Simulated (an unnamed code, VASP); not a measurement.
## Cross-check of BaNaBiWO6 between VASP and the unnamed code

Wanted: the spread between two codes on one cell, functional and k mesh. The cell is taken from a series of runs on this material, whose earlier steps may have relaxed, scaled, displaced or heated it; both programs get it as it stands.

Main program and level: unnamed code; plane waves, with VASP 6.6.1 beside it; G0W0 gap at PBE, DFT+U.

### Step 1. Starting point

Symmetry: F-43m, No. 216, cubic system. The conventional cell has a = 8.565 Å, b = 8.565 Å, c = 8.565 Å, α = 90.00°, β = 90.00°, γ = 90.00°. Nearest to Na lie 12 O at 3.04 Å. Nearest to Ba lie 12 O at 3.04 Å. Bi has 6 O at 2.35 Å nearest. W has 6 O at 1.94 Å nearest. Nearest to O lie 1 W at 1.94 Å and 1 Bi at 2.35 Å and 2 Ba at 3.04 Å and 2 Na at 3.04 Å. Farther neighbours and most contacts between anions are not listed.

### Step 2. VASP: G0W0 gap, PBE, DFT+U

Quasiparticle shifts depend on high empty states and on the cores, so they are the hardest test of two PAW sets.

Lines of VASP's logs that name or quote its potential files are left out.

The run reads the wave functions of an earlier VASP run, which isn't shown here.

File INCAR:

```
SYSTEM = BaNaBiWO6
PREC = Accurate
ENCUT = 440
ISMEAR = 0
SIGMA = 0.01
LREAL = .FALSE.
GGA = PE
NBANDS = 698
LASPH = .TRUE.
LMAXMIX = 4
ALGO = EVGW0
NELMGW = 1
ENCUTGW = 150
NOMEGA = 64
PRECFOCK = Fast
NBANDSGW = 51
LWAVE = .FALSE.
LCHARG = .FALSE.
```

File POSCAR:

```
BaNaBiWO6
1.0
    0.0000000000      4.2826078400      4.2826078400
    4.2826078400      0.0000000000      4.2826078400
    4.2826078400      4.2826078400      0.0000000000
Na Ba Bi W O
1 1 1 1 6
Direct
    0.7500000000      0.7500000000      0.7500000000
    0.2500000000      0.2500000000      0.2500000000
    0.0000000000      0.0000000000      0.0000000000
    0.5000000000      0.5000000000      0.5000000000
    0.7261785325      0.2738214675      0.2738214675
    0.2738214675      0.7261785325      0.7261785325
    0.7261785325      0.7261785325      0.2738214675
    0.2738214675      0.2738214675      0.7261785325
    0.2738214675      0.7261785325      0.2738214675
    0.7261785325      0.2738214675      0.7261785325
```

File KPOINTS:

```
Automatic mesh
0
Gamma
2 2 2
0 0 0
```

The projector-augmented-wave data sets are Na_sv_GW, Ba_sv_GW, Bi_d_GW, W_sv_GW and O_GW (PBE family, release 64).

Launch:

```bash
> export OMP_NUM_THREADS=3
> mpirun -np 1 vasp_std
```

Numbers of over 12 decimals in the logs are rounded to 6 here.

The program printed:

```text
[banner, memory and clock lines left out]
running    1 mpi-ranks, on    1 nodes
 distrk:  each k-point on    1 cores,    1 groups
 distr:  one band on    1 cores,    1 groups
 Offloading initialized ...    1 GPUs detected
 POSCAR found type information on POSCAR NaBaBiW O
 POSCAR found :  5 types and      10 ions
|                                                                             |
|           W    W    AA    RRRRR   N    N  II  N    N   GGGG   !!!           |
|           W    W   A  A   R    R  NN   N  II  NN   N  G    G  !!!           |
|           W    W  A    A  R    R  N N  N  II  N N  N  G       !!!           |
|           W WW W  AAAAAA  RRRRR   N  N N  II  N  N N  G  GGG   !            |
|           WW  WW  A    A  R   R   N   NN  II  N   NN  G    G                |
|           W    W  A    A  R    R  N    N  II  N    N   GGGG   !!!           |
|                                                                             |
|     The default for ENCUTGWSOFT is different in this version of VASP.       |
|     please manually set ENCUTGWSOFT =150 in the INCAR file.                 |
|                                                                             |

 LDA part: xc-table for (Slater+PW92), standard interpolation
 found WAVECAR, reading the header
 POSCAR, INCAR and KPOINTS ok, starting setup
 FFT: planning ... GRIDC
 FFT: planning ... GRID_SOFT
 FFT: planning ... GRID
 reading WAVECAR
 the WAVECAR file was read successfully
 initial charge from wavefunction

 The Fermi energy was updated, please check that it is located mid-gap
 values below the HOMO (VB) or above the LUMO (CB) will cause erroneous energies
 E-fermi :   4.7064

 calculate exact exchange contribution
 the WAVEDER file was read successfully
|                                                                             |
|           W    W    AA    RRRRR   N    N  II  N    N   GGGG   !!!           |
|           W    W   A  A   R    R  NN   N  II  NN   N  G    G  !!!           |
|           W    W  A    A  R    R  N N  N  II  N N  N  G       !!!           |
|           W WW W  AAAAAA  RRRRR   N  N N  II  N  N N  G  GGG   !            |
|           WW  WW  A    A  R   R   N   NN  II  N   NN  G    G                |
|           W    W  A    A  R    R  N    N  II  N    N   GGGG   !!!           |
|                                                                             |
|     Automatic setting of frequency mesh for GW failed. Frequency mesh       |
|     properly not suitable for determining QP energies. Consider             |
|     increasing number of kpoints.                                           |
|                                                                             |

energies w=
    0.000    0.000    1.634    0.000    3.265    0.000    4.888    0.000
    6.502    0.000    8.103    0.000    9.689    0.000   11.257    0.000
   12.807    0.000   14.337    0.000   15.847    0.000   17.337    0.000
   18.807    0.000   20.257    0.000   21.689    0.000   23.105    0.000
   24.505    0.000   25.893    0.000   27.268    0.000   28.635    0.000
   29.995    0.000   31.351    0.000   32.705    0.000   34.061    0.000
   35.421    0.000   36.788    0.000   38.166    0.000   39.559    0.000
   40.969    0.000   42.402    0.000   43.861    0.000   45.351    0.000
   46.877    0.000   48.445    0.000   50.060    0.000   51.730    0.000
   53.463    0.000   55.265    0.000   57.148    0.000   59.122    0.000
   61.199    0.000   63.393    0.000   65.721    0.000   68.201    0.000
   70.856    0.000   73.711    0.000   76.798    0.000   80.153    0.000
   83.821    0.000   87.856    0.000   92.324    0.000   97.308    0.000
  102.910    0.000  109.264    0.000  116.539    0.000  124.960    0.000
  134.828    0.000  146.555    0.000  160.725    0.000  178.188    0.000
  200.232    0.000  228.911    0.000  267.705    0.000  323.033    0.000
 responsefunction array rank=     652
 LDA part: xc-table for (Slater+PW92), standard interpolation

 allocating  64 responsefunctions rank=   652
 shmem allocating  64 responsefunctions rank=   652
 response function shared by NCSHMEM nodes    1
 Doing            64  frequencies on each core in blocks of            64
NQ=   1    0.0000    0.0000    0.0000,
|.........|.........|.........|.........|.........|.........|.........|.........
 performed        664000 updates of chi_q(r,r)
 total number of BLAS operations       2210.68 Gflops
NQ=   2    0.5000    0.0000    0.0000,
|.........|.........|.........|.........|.........|.........|.........|.........
 performed       1684000 updates of chi_q(r,r)
 total number of BLAS operations       5680.24 Gflops
NQ=   3    0.5000    0.5000    0.0000,
|.........|.........|.........|.........|.........|.........|.........|.........
 performed       2633000 updates of chi_q(r,r)
 total number of BLAS operations       8907.67 Gflops
 resolving degeneracies of screened two electron integrals

 calculate QP shifts <psi_nk| G(iteration)W_0 |psi_nk>: iteration 1
 entering main loop
```

OUTCAR, selected parts (step 2):

```text
ion  position               nearest neighbor table
   1  0.750  0.750  0.750-
   2  0.250  0.250  0.250-
   3  0.000  0.000  0.000-   5 2.35   6 2.35   7 2.35   8 2.35   9 2.35  10 2.35
   4  0.500  0.500  0.500-   5 1.94   6 1.94   7 1.94   8 1.94   9 1.94  10 1.94
   5  0.726  0.274  0.274-   4 1.94   3 2.35
   6  0.274  0.726  0.726-   4 1.94   3 2.35
   7  0.726  0.726  0.274-   4 1.94   3 2.35
   8  0.274  0.274  0.726-   4 1.94   3 2.35
   9  0.274  0.726  0.274-   4 1.94   3 2.35
  10  0.726  0.274  0.726-   4 1.94   3 2.35

  LATTYP: Found a face centered cubic cell.
 ALAT       =     8.5652156800

 Subroutine GETGRP returns: Found 24 space group operations
 (whereof 24 operations were pure point group operations)

The static configuration has the point symmetry T_d .

 Found      3 irreducible k-points:

   k-points           NKPTS =      3   k-points in BZ     NKDIM =      8   number of bands    NBANDS=    698

   dimension x,y,z NGX =    42 NGY =   42 NGZ =   42
   dimension x,y,z NGXF=    84 NGYF=   84 NGZF=   84

   ENCUT  =  440.0 eV  32.34 Ry    5.69 a.u.  10.36 10.36 10.36*2*pi/ulx,y,z

   NELECT =      86.0000    total number of electrons

  energy-cutoff  :      440.00
  volume of cell :      157.09
      direct lattice vectors                 reciprocal lattice vectors
     0.000000000  4.282607840  4.282607840    -0.116751292  0.116751292  0.116751292
     4.282607840  0.000000000  4.282607840     0.116751292 -0.116751292  0.116751292
     4.282607840  4.282607840  0.000000000     0.116751292  0.116751292 -0.116751292

 k-points in reciprocal lattice and weights: Automatic mesh
   0.00000000  0.00000000  0.00000000       0.125
   0.50000000  0.00000000  0.00000000       0.500
   0.50000000  0.50000000  0.00000000       0.375

 E-fermi :   4.7064

 QP shifts <psi_nk| G(iteration)W_0 |psi_nk>: iteration 1
 for sc-GW calculations column KS-energies equals QP-energies in previous step
 and V_xc(KS)=  KS-energies - (<T + V_ion + V_H > + <T+V_H+V_ion>^1  + <V_x>^1)
 k-point   1 :       0.0000    0.0000    0.0000
  band No.  KS-energies  QP-energies   sigma(KS)   V_xc(KS)     V^pw_x(r,r')   Z            occupation Imag(sigma)
    ...
     40       1.9939       1.1666     -19.8812     -18.7911     -23.9772       0.7589       2.0000       0.7893
     41       2.8588       2.1161     -20.4902     -19.5021     -24.7463       0.7517       2.0000       0.7701
     42       2.8588       2.1161     -20.4902     -19.5021     -24.7463       0.7517       2.0000       0.7701
     43       2.8588       2.1161     -20.4902     -19.5021     -24.7463       0.7517       2.0000       0.7701
     44       6.2436       6.9543     -14.7624     -15.6556     -10.7463       0.7957       0.0000      -0.5654
     45       6.2436       6.9543     -14.7624     -15.6556     -10.7463       0.7957       0.0000      -0.5654
     46       6.2436       6.9543     -14.7624     -15.6556     -10.7463       0.7957       0.0000      -0.5654
     47       7.5099       8.0767      -7.5324      -8.1971      -3.8831       0.8528       0.0000      -0.4733
    ...

 k-point   2 :       0.5000    0.0000    0.0000
  band No.  KS-energies  QP-energies   sigma(KS)   V_xc(KS)     V^pw_x(r,r')   Z            occupation Imag(sigma)
    ...
     40       2.3494       1.5269     -19.7163     -18.6292     -23.8475       0.7566       2.0000       0.7858
     41       2.3494       1.5269     -19.7163     -18.6292     -23.8475       0.7566       2.0000       0.7858
     42       2.6086       1.8094     -20.1302     -19.0698     -24.4151       0.7536       2.0000       0.7944
     43       3.6524       3.1298     -20.5134     -19.8443     -23.2636       0.7811       2.0000       0.5293
     44       5.7604       6.4069     -13.4563     -14.2562      -9.5984       0.8082       0.0000      -0.5111
     45       6.2831       7.0199     -14.5302     -15.4526     -10.6844       0.7989       0.0000      -0.5359
     46       6.2831       7.0199     -14.5302     -15.4526     -10.6844       0.7989       0.0000      -0.5359
     47       7.6827       8.6286     -14.4019     -15.5736     -10.6094       0.8072       0.0000      -0.5505
    ...

 k-point   3 :       0.5000    0.5000    0.0000
  band No.  KS-energies  QP-energies   sigma(KS)   V_xc(KS)     V^pw_x(r,r')   Z            occupation Imag(sigma)
    ...
     40       1.8116       0.9549     -19.5481     -18.4195     -23.6753       0.7591       2.0000       0.8113
     41       2.2010       1.3172     -19.5268     -18.3568     -23.7676       0.7554       2.0000       0.8158
     42       2.2010       1.3172     -19.5268     -18.3568     -23.7676       0.7554       2.0000       0.8158
     43       2.8364       2.0885     -20.4369     -19.4425     -24.6822       0.7521       2.0000       0.7701
     44       6.0294       6.6883     -14.0006     -14.8220      -9.7917       0.8021       0.0000      -0.5737
     45       6.9661       7.8524     -16.5346     -17.6689     -12.4645       0.7813       0.0000      -0.6315
     46       6.9661       7.8524     -16.5346     -17.6689     -12.4645       0.7813       0.0000      -0.6315
     47       8.4222       9.4517     -13.2419     -14.5137      -9.9288       0.8095       0.0000      -0.5128
    ...
```

This run has no spin polarisation, so a moment on W, if there is one, isn't seen.

### Correction: the frequency grid was too coarse

One thing was left open. The log of VASP's run of step 2 says:

```text
 -----------------------------------------------------------------------------
|                                                                             |
|           W    W    AA    RRRRR   N    N  II  N    N   GGGG   !!!           |
|           W    W   A  A   R    R  NN   N  II  NN   N  G    G  !!!           |
|           W    W  A    A  R    R  N N  N  II  N N  N  G       !!!           |
|           W WW W  AAAAAA  RRRRR   N  N N  II  N  N N  G  GGG   !            |
|           WW  WW  A    A  R   R   N   NN  II  N   NN  G    G                |
|           W    W  A    A  R    R  N    N  II  N    N   GGGG   !!!           |
|                                                                             |
|     Automatic setting of frequency mesh for GW failed. Frequency mesh       |
|     properly not suitable for determining QP energies. Consider             |
|     increasing number of kpoints.                                           |
|                                                                             |
 -----------------------------------------------------------------------------
```

The input set NOMEGA = 64 and nothing else about the grid, which reaches 323 eV with a spacing of 1.57 eV near 10 eV. Its first step, 1.63 eV, is too large beside a starting gap of 2.11 eV. The warning suggests more k points, but the grid itself can be refined on the same mesh. Unless CSHIFT is set, fewer frequencies also mean a wider broadening of the response, and a wide broadening shifts the quasiparticle levels.

The cure is more frequencies, with the end of the grid's dense part (OMEGAMAX) set by hand. CSHIFT is fixed as well, or the broadening would change with every grid. After a fresh ground state and empty bands, the GW step runs with these changes:

```diff
-NBANDS = 698
+NBANDS = 700
-NOMEGA = 64
+NOMEGA = 384
+MAXMEM = 1400
+OMEGAMAX = 30
+CSHIFT = 0.2
```

MAXMEM only caps each rank's memory. NBANDS is rounded up to a multiple of the ranks. Started by `mpirun -np 28 vasp_std`, it gives these band edges in OUTCAR:

```text
 k-point   2 :       0.5000    0.0000    0.0000
  band No.  KS-energies  QP-energies   sigma(KS)   V_xc(KS)     V^pw_x(r,r')   Z            occupation Imag(sigma)
    ...
     43       3.6524       3.4051     -20.1791     -19.8443     -23.2636       0.7386       2.0000       0.0403
     44       5.7604       6.1077     -13.8016     -14.2562      -9.5983       0.7639       0.0000      -0.0503
```

All runs of the test:

| run | NOMEGA | OMEGAMAX (eV) | CSHIFT (eV) | spacing near 10 eV (eV) | grid warning | gap (eV) |
| --- | --- | --- | --- | --- | --- | --- |
| first run | 64 | default | default | 1.57 | yes | 3.277 |
| the same again | 64 | default | default | 1.57 | yes | 3.277 |
| test | 192 | 30 | 0.4 | 0.30 | no | 2.721 |
| test | 192 | 30 | 0.2 | 0.30 | no | 2.706 |
| rerun | 384 | 30 | 0.2 | 0.15 | no | 2.703 |

Doubling the grid from 192 to 384 points moves the gap by 4 meV, and the warning is gone. Halving the broadening from 0.4 to 0.2 eV moves it by 15 meV. That leaves about 0.02 eV of doubt from the frequency integration. Differences are taken before rounding. The first run was on 1 × NVIDIA H100 80GB HBM3 (shared with other runs) with 1 MPI rank × 3 threads of AMD EPYC 7R13 (Zen 3), shared host. The new runs used another build of VASP 6.6.1, on 28 MPI ranks of AMD EPYC (Zen 4) in a virtual machine, shared host.

The quasiparticle gap on this mesh is 2.70 eV, not 3.28 eV: the first grid put it 0.57 eV (21 %) too high. Anything else that rests on VASP's first quasiparticle levels still carries the first grid's error. The reruns keep the bands, response cutoff and k mesh of the first, so they say nothing about convergence in those.

(Part 1 of 2 ends here.)

[Lines on the potential files, build, host, timing and source positions are cut from VASP's logs without a mark.]

[Logs are printed without paths, hosts, clocks, repeated set-up lines and the standing remarks that a program may print on its own settings, such as how far it seeks lower states.]

[Hosts, paths, dates, database ids (printed as entryN), source tags and the programs' standing remarks are cut or masked in the printed files.]
